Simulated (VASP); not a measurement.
PmO:

```xyz
2
Lattice="3.1559 0.0000 0.0000 -1.5780 2.7331 0.0000 0.0000 0.0000 3.0800" Properties=species:S:1:pos:R:3 pbc="T T T"
Pm    0.0000    0.0000    0.0000
O     1.5780    0.9110    1.5400
```

The cell comes from a database or a generator and needn't be the stable form of this composition.

Base run:

* Program: VASP 6.6.1
* Functional: PBE
* Potentials or basis: VASP PAW PBE potentials, release 64 (Pm, O)
* Cutoff: 520 eV
* k mesh: 7 × 7 × 6
* Occupations: gaussian, width 0.05 eV
* Spin: collinear spin, zero start
* Starting moments: [0.0, 0.0] μB

Its results: pressure 18.8 GPa; net moment -0.24 μB per cell; site moments Pm -0.24; O -0.00 μB.

Task: The run is repeated on the same cell with these changes: spin from collinear spin, zero start to collinear spin, random start; further incar settings from ALGO = Normal; EDIFF = 1e-06; NBANDS = 22 to ALGO = Normal; EDIFF = 1e-07. What comes out?

Result: Pressure 30.5 GPa; net moment -4.91 μB per cell; site moments Pm -4.54; O +0.07 μB.

Caveats: the magnetic or orbital state may not be the lowest; so large a pressure means that the cell lies far from this level's equilibrium, or that cutoff or potentials fall short (some runs); the pressure on the cell as given is tens of GPa (some runs).

Timing: of two timed runs behind this (PBE single point; inputs of 2 atoms), the shorter took 23 s of wall time and the longer 69 s, on one MPI rank of Intel Xeon 6975P-C (Granite Rapids). Launch command: `mpirun -np 1 vasp_std > vasp.out`. The hosts were shared with other jobs, which can slow a run.

Refining the calculation:

The output of one of the VASP runs behind these results (PmO, PBE, 7×7×6 mesh) holds a warning:

```
Your highest band is occupied at some k-points! Unless you are
performing a calculation for an insulator or semiconductor, without
unoccupied bands, you have included TOO FEW BANDS!! Please increase
the parameter NBANDS in file INCAR to ensure that the highest band
is unoccupied at all k-points. It is always recommended to include
a few unoccupied bands to accelerate the convergence of
molecular-dynamics runs (even for insulators or semiconductors),
since the presence of unoccupied bands improves wavefunction
prediction and helps to suppress 'band-crossings'.
```

With 14 bands the highest one wasn't always empty. A run without an empty band can't tell whether further states should be occupied, and if they should, its results are off.

So the calculation was run again with this line in the INCAR, and nothing else changed:

```
NBANDS = 20
```

The warning no longer appears.

|  | first run | second run |
| --- | --- | --- |
| energy per atom, σ → 0 (eV) | -8.7282 | -8.7159 |
| pressure (GPa) | 30.54 | 30.10 |
| size of the cell's net moment (μB) | 4.91 | 4.91 |

With the change the energy per atom rises by 0.0123 eV and the pressure falls by 0.44 GPa. The second run ends at a higher free energy than the first, so it may have settled in another state. The other settings and the input cell are as before, and weren't tested.

Both runs used VASP 6.6.1, the later one in a build with local bug fixes that don't change this comparison. The second took 45 s on one core of an Intel Xeon Platinum 8259CL, on a shared host.
